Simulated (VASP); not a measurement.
# A vacancy on the Sn site in SnPHO3, part 15 of 17

How easily does a vacancy on the Sn site form in SnPHO3? The host is relaxed first, then a supercell is run with and without the defect. The start is a cell from a database of measured crystal structures.

VASP 6.6.1, plane waves and PAW; the level of theory is named at each step.

So far. Step 15 (Relax the defect, with spin, charge 2): The 3 first neighbours (O) lie 2.19 Å from the site on average (2.16 to 2.22) in the perfect crystal and 2.87 Å on average after the relaxation (+31.4 %, spread from 2.78 to 3.03 Å).

### 17. Going on with the relaxation

Level of this step: PBEsol; plane waves and PAW (Sn, P, O, H) (VASP).

This cell carries charge -2, set by NELECT and balanced by a uniform background.

File INCAR:

```
SYSTEM = Sn3P4H4O12
PREC = Normal
ENCUT = 400
EDIFF = 1E-05
NELM = 120
ISMEAR = 0
SIGMA = 0.05
LREAL = Auto
ALGO = Fast
GGA = PS
NELECT = 110
NBANDS = 78
LORBIT = 11
LWAVE = True
LCHARG = .FALSE.
NCORE = 4
LASPH = .TRUE.
IBRION = 2
NSW = 50
ISIF = 2
EDIFFG = -0.03
POTIM = 0.25
MAXMIX = 40
ISYM = 0
```

File POSCAR:

```
Sn3P4H4O12
1.0
    3.5198677283     -6.0019108099     -0.0608272727
    3.5198677283      6.0019108099     -0.0608272727
   -4.9286754234      0.0000000000      8.0123231586
Sn P O H
3 4 12 4
Direct
    0.9572686299      0.2367495028      0.7642627550
    0.2630093575      0.9751778006      0.0346678588
    0.2044347075      0.8941690945      0.4835453559
    0.3680312279      0.6452667837      0.1957313790
    0.3526350079      0.6186773157      0.6917599104
    0.6506200071      0.3806785078      0.4626951124
    0.6219235340      0.3563564294      0.9399000149
    0.2168299056      0.6425386552      0.2866295705
    0.2066321946      0.6060909824      0.7941684691
    0.6114894386      0.2211219296      0.0462050154
    0.6323851706      0.2079685501      0.5416284422
    0.4652443328      0.8617417421      0.1531012064
    0.4246971040      0.8438672188      0.6578610072
    0.8916160522      0.5172849712      0.4535398715
    0.8401277329      0.4246153832      0.9002368713
    0.2316600965      0.3907217137      0.0407866940
    0.2266284636      0.3686480160      0.5468356482
    0.4109496395      0.2373333195      0.2939028651
    0.3680196370      0.2210279652      0.7895313273
    0.5935840507      0.7001972951      0.3080363551
    0.5947963860      0.7101006961      0.8116893511
    0.7018639896      0.5979731476      0.0496880512
    0.6468091040      0.5652279199      0.5699518980
```

File KPOINTS:

```
Automatic mesh
0
Gamma
2 2 2
0 0 0
```

PAW data sets: Sn, P, O and H (PBE family, release 64).

Command:

```sh
$ mpirun -np 4 vasp_std
```

What it wrote:

```text
[... set-up lines as in an earlier step ...]
 entering main loop
       N       E                     dE             d eps       ncg     rms          rms(c)
DAV:   1     0.609479638695E+03    0.60948E+03   -0.45976E+04  1256   0.102E+03
DAV:   2    -0.102856164546E+03   -0.71234E+03   -0.68401E+03  1554   0.264E+02
DAV:   3    -0.160149898789E+03   -0.57294E+02   -0.56665E+02  1520   0.795E+01
DAV:   4    -0.161171500588E+03   -0.10216E+01   -0.10164E+01  1592   0.108E+01
DAV:   5    -0.161195676033E+03   -0.24175E-01   -0.24130E-01  1568   0.152E+00BRMIX: very serious problems
 the old and the new charge density differ
 old charge density:   108.00000 new  110.00000
    0.406E+01
RMM:   6    -0.142404063426E+03    0.18792E+02   -0.60212E+01  1248   0.232E+01    0.185E+01
RMM:   7    -0.142250425844E+03    0.15364E+00   -0.55108E+00  1248   0.654E+00    0.861E+00
RMM:   8    -0.142040770109E+03    0.20966E+00   -0.92337E-01  1249   0.345E+00    0.102E+00
RMM:   9    -0.142061555866E+03   -0.20786E-01   -0.24832E-01  1337   0.129E+00    0.465E-01
[...]
RMM:  13    -0.142071506145E+03   -0.15886E-03   -0.57547E-04  1314   0.709E-02    0.217E-02
RMM:  14    -0.142071525943E+03   -0.19799E-04   -0.14114E-04  1296   0.315E-02    0.140E-02
RMM:  15    -0.142071530826E+03   -0.48830E-05   -0.23975E-05   889   0.149E-02
   1 F= -.14207153E+03 E0= -.14207153E+03  d E =-.142072E+03
[... from here on, the cycles between the ionic steps are left out ...]
   2 F= -.14207322E+03 E0= -.14207322E+03  d E =-.168451E-02
   5 F= -.14207764E+03 E0= -.14207764E+03  d E =-.442034E-02
   9 F= -.14207987E+03 E0= -.14207987E+03  d E =-.155326E-02
  13 F= -.14208192E+03 E0= -.14208192E+03  d E =-.587241E-03
  17 F= -.14208519E+03 E0= -.14208519E+03  d E =-.210795E-02
  21 F= -.14208729E+03 E0= -.14208729E+03  d E =-.804543E-03
  25 F= -.14208987E+03 E0= -.14208987E+03  d E =-.485909E-03
  29 F= -.14209220E+03 E0= -.14209220E+03  d E =-.444996E-03
  33 F= -.14209392E+03 E0= -.14209392E+03  d E =-.140840E-02
  37 F= -.14209469E+03 E0= -.14209469E+03  d E =-.721099E-03
  41 F= -.14209604E+03 E0= -.14209604E+03  d E =-.123306E-02
  45 F= -.14209747E+03 E0= -.14209747E+03  d E =-.646748E-03
  49 F= -.14209827E+03 E0= -.14209827E+03  d E =-.355852E-03
  50 F= -.14209852E+03 E0= -.14209852E+03  d E =-.250483E-03
 trial-energy change:   -0.000250  1 .order   -0.000213   -0.000426   -0.000001
 step:   1.0381(harm=  1.0381)  dis= 0.00192  next Energy=  -142.098480 (dE=-0.213E-03)
 writing wavefunctions
```

The job ended after 4.1 min (4 MPI ranks of Intel Xeon 6975P-C (Granite Rapids), shared host; peak memory 0.65 GiB).

From OUTCAR (step 17):

```text
 ion  position               nearest neighbor table
   1  0.957  0.237  0.764-   9 2.16  15 2.17  16 2.31  11 2.51  19 2.86   5 3.16
   2  0.263  0.975  0.035-  10 2.13  12 2.13  18 2.17   9 2.69   7 3.18   4 3.32
   3  0.204  0.894  0.484-  13 2.15   8 2.23  14 2.32  11 2.46  19 2.62
   4  0.368  0.645  0.196-  20 1.42   8 1.52  16 1.54  12 1.54   2 3.32
   5  0.353  0.619  0.692-  21 1.43  17 1.49  13 1.55   9 1.57   1 3.16
   6  0.651  0.381  0.463-  23 1.42  14 1.51  18 1.54  11 1.55
   7  0.622  0.356  0.940-  22 1.42  19 1.52  15 1.54  10 1.54   2 3.18
   8  0.217  0.643  0.287-   4 1.52   3 2.23
   9  0.207  0.606  0.794-   5 1.57   1 2.16   2 2.69
  10  0.611  0.221  0.046-   7 1.54   2 2.13
  11  0.632  0.208  0.542-   6 1.55   3 2.46   1 2.51
  12  0.465  0.862  0.153-   4 1.54   2 2.13
  13  0.425  0.844  0.658-   5 1.55   3 2.15
  14  0.892  0.517  0.454-   6 1.51   3 2.32
  15  0.840  0.425  0.900-   7 1.54   1 2.17
[...]
22  0.702  0.598  0.050-   7 1.42
  23  0.647  0.565  0.570-   6 1.42

 k-point     1 :       0.0000    0.0000    0.0000
  band No.  band energies     occupation
    ...
     51       0.1429      2.00000
     52       0.2956      2.00000
     53       0.6625      2.00000
     54       0.7072      2.00000
     55       1.1469      2.00000
     56       5.1777      0.00000
     57       5.2871      0.00000
     58       5.5261      0.00000
     59       6.2831      0.00000
     60       6.5954      0.00000
    ...

  Total        7.0515169      7.4371413      7.4544732     -0.2872925     -0.3941502     -0.7268650
  in kB       33.7310746     35.5757166     35.6586242     -1.3742695     -1.8854255     -3.4769737
  external PRESSURE =      34.9884718 kB  Pullay stress =       0.0000000 kB

 POSITION                                       TOTAL-FORCE (eV/Angst)
 -----------------------------------------------------------------------------------
      0.46502     -4.31901      6.02304         0.004656     -0.002415      0.019925
      4.18787      4.28065      0.25031         0.008187      0.007824      0.001855
      1.51405      4.13521      3.80355         0.006407      0.031435     -0.013448
      2.59845      1.64796      1.50837         0.014353     -0.021056     -0.001516
     -0.01057      1.60223      5.45334         0.002726      0.001347      0.032116
      1.35853     -1.59889      3.70542         0.009605      0.007434      0.006516
     -1.17814     -1.59424      7.43528         0.039423     -0.006199     -0.013279
      1.59478      2.52188      2.24544         0.004349     -0.006870      0.012965
     -1.01323      2.40060      6.35915        -0.014657      0.018532      0.010283
      2.71146     -2.30479      0.31543        -0.012001     -0.003730      0.004014
      0.32828     -2.58171      4.31166        -0.007874     -0.009130     -0.003470
      3.91682      2.37940      1.18450        -0.012653     -0.004344      0.005467
      1.24220      2.45675      5.14018        -0.011574     -0.024323     -0.000192
      2.76685     -2.14894      3.64525        -0.019922      0.009533     -0.003904
[...]
-----------------------------------------------------------------------------------
    total drift:                               -0.002741      0.014703     -0.005314

  FREE ENERGIE OF THE ION-ELECTRON SYSTEM (eV)
  ---------------------------------------------------
  free  energy   TOTEN  =      -142.0985173883 eV

  energy  without entropy=     -142.0985173883  energy(sigma->0) =     -142.09851739

[... 5 parts as in an earlier step ...]

[... 10 further parts left out ...]
[key lines of the parts left out:]
E-fermi :   1.6449
```

CONTCAR:

```
Sn3P4H4O12
   1.00000000000000
     3.5198677282999999   -6.0019108099000000   -0.0608272727000000
     3.5198677282999999    6.0019108099000000   -0.0608272727000000
    -4.9286754233999996    0.0000000000000000    8.0123231585999992
  Sn              P               O               H
     3     4    12     4
Direct
     0.9585220619624647    0.2389164796714721    0.7608132625497771
     0.2667828178756904    0.9799965328447026    0.0407055008378219
     0.2088201972889779    0.8978017600549283    0.4831136100071532
     0.3690107854540962    0.6435832098962503    0.1959439213221691
     0.3466421294792955    0.6135951946635292    0.6879091047389921
     0.6555132707899263    0.3891158597243364    0.4703954005158812
     0.6203386856652792    0.3547158906718818    0.9353832418429706
     0.2172002858199548    0.6373803736118484    0.2867366326722601
     0.2161740823810079    0.6161467247433057    0.7999903465518361
     0.6091670801430948    0.2251573880001416    0.0457021324026083
     0.6430107695406397    0.2128632182007377    0.5446256460899010
     0.4687606999595414    0.8652005179624027    0.1579619204298674
     0.4276671247434947    0.8369943123012830    0.6511357544203308
     0.8982240964972501    0.5401809367669064    0.4658754259304251
     0.8442409703285240    0.4260298187630372    0.9024839109469733
     0.2345113776237404    0.3917012054278286    0.0390370600589880
     0.1997770785031093    0.3562558976598419    0.5433078836914056
     0.4171947421260380    0.2440965204640076    0.3005717175435307
     0.3687876213389894    0.2112267993134124    0.7797141433120417
     0.5918063033203771    0.6929240626811994    0.3073421944088093
     0.5863800930824663    0.6915668659375126    0.8001756091424496
     0.6878143367320843    0.5932572898288564    0.0373017416124557
     0.6449091593439630    0.5648280810105896    0.5801288689713411
```

The steps of the relaxation (22 of 50):

| step | energy less that of the first step (eV) | largest force (eV/Å) |
| --- | --- | --- |
| 1 | 0.0000 | 0.1776 |
| 3 | -0.0017 | 0.1893 |
| 6 | -0.0050 | 0.3645 |
| 8 | -0.0082 | 0.0702 |
| 10 | -0.0085 | 0.1016 |
| 13 | -0.0104 | 0.0905 |
| 15 | -0.0115 | 0.1464 |
| 17 | -0.0137 | 0.1174 |
| 20 | -0.0150 | 0.0810 |
| 22 | -0.0168 | 0.1230 |
| 24 | -0.0179 | 0.0678 |
| 27 | -0.0196 | 0.0662 |
| 29 | -0.0207 | 0.0639 |
| 31 | -0.0213 | 0.0873 |
| 34 | -0.0224 | 0.1149 |
| 36 | -0.0232 | 0.0796 |
| 38 | -0.0233 | 0.1083 |
| 41 | -0.0245 | 0.0937 |
| 43 | -0.0253 | 0.0694 |
| 45 | -0.0259 | 0.0616 |
| 48 | -0.0267 | 0.0436 |
| 50 | -0.0270 | 0.0421 |

The atoms that moved most (Å):

| atom | dx | dy | dz | length |
| --- | --- | --- | --- | --- |
| O17 | -0.121 | 0.087 | -0.026 | 0.151 |
| O14 | 0.043 | 0.098 | 0.097 | 0.144 |
| H21 | -0.038 | -0.061 | -0.091 | 0.116 |
| H22 | -0.005 | 0.056 | -0.098 | 0.113 |
| O19 | 0.017 | -0.063 | -0.078 | 0.102 |
| H23 | -0.058 | 0.009 | 0.082 | 0.101 |
| O13 | 0.019 | -0.059 | -0.054 | 0.082 |
| P6 | 0.009 | 0.021 | 0.061 | 0.065 |

The relaxed structure:

```
Sn P O H
1.0
     3.51987   -6.00191   -0.06083
     3.51987    6.00191   -0.06083
    -4.92868    0.00000    8.01232
Sn P O H
3 4 12 4
Direct
  0.95852 0.23892 0.76081
  0.26678 0.98000 0.04071
  0.20882 0.89780 0.48311
  0.36901 0.64358 0.19594
  0.34664 0.61360 0.68791
  0.65551 0.38912 0.47040
  0.62034 0.35472 0.93538
  0.21720 0.63738 0.28674
  0.21617 0.61615 0.79999
  0.60917 0.22516 0.04570
  0.64301 0.21286 0.54463
  0.46876 0.86520 0.15796
  0.42767 0.83699 0.65114
  0.89822 0.54018 0.46588
  0.84424 0.42603 0.90248
  0.23451 0.39170 0.03904
  0.19978 0.35626 0.54331
  0.41719 0.24410 0.30057
  0.36879 0.21123 0.77971
  0.59181 0.69292 0.30734
  0.58638 0.69157 0.80018
  0.68781 0.59326 0.03730
  0.64491 0.56483 0.58013
```

The run used up its steps with a largest force of 0.04 eV/Å at its last finished step, short of the threshold. The session uses it under a looser, picked bar, without proof that a minimum is near.

### Finishing the relaxation

The relaxation in step 17 stopped after 50 ionic steps without meeting its force threshold of 0.03 eV/Å, because NSW = 50 allowed no more. The sign is a missing line: its log doesn't end with «reached required accuracy». So its last structure isn't yet a minimum, and its CONTCAR becomes the POSCAR of a further run.

The first run and the new tries:

| run | outcome | wall time |
| --- | --- | --- |
| first run | not converged after 50 ionic steps | 4.1 min |
| a restart from CONTCAR | converged after 4 ionic steps | 70 s |

The first run was on 4 MPI ranks of Intel Xeon 6975P-C (Granite Rapids), shared host. The rerun used another build of VASP 6.6.1, on 4 MPI ranks of AMD EPYC (Zen 4) in a virtual machine, shared host. The input that worked differs from the first in these lines:

```diff
-NSW = 50
+NSW = 200
```

Started by `mpirun -np 4 vasp_std`, it ends with:

```text
DAV:   1    -0.142098742570E+03   -0.10093E-03   -0.11152E-02  1408   0.423E-01    0.406E-02
RMM:   2    -0.142098761301E+03   -0.18732E-04   -0.27864E-04  1248   0.615E-02    0.174E-02
RMM:   3    -0.142098760769E+03    0.53239E-06   -0.24468E-05   856   0.194E-02
   4 F= -.14209876E+03 E0= -.14209876E+03  d E =-.118745E-03
 trial-energy change:   -0.000119  1 .order   -0.000117   -0.000157   -0.000076
 step:   1.3698(harm=  1.3698)  dis= 0.00154  next Energy=  -142.098795 (dE=-0.153E-03)
 reached required accuracy - stopping structural energy minimisation
 writing wavefunctions
```

Among its results: energy -142.0988 eV; gap 3.615 eV; pressure 3.50 GPa. The further steps changed the free energy by -0.2 meV for the cell. Wherever the unfinished run's energy is used above, it is off by that much.

(Continued in part 16 of 17.)

[Lines on the potential files, build, host, timing and source positions are cut from VASP's logs without a mark.]

[Logs are printed without paths, hosts, clocks, repeated set-up lines and the standing remarks that a program may print on its own settings, such as how far it seeks lower states.]

[Hosts, paths, dates, database ids (printed as entryN), source tags and the programs' standing remarks are cut or masked in the printed files.]

[In band tables of VASP the shares of atoms and orbitals are scaled to a sum of 1 inside the atoms' spheres.]

[Runs that stopped without an error message from VASP are left out.]
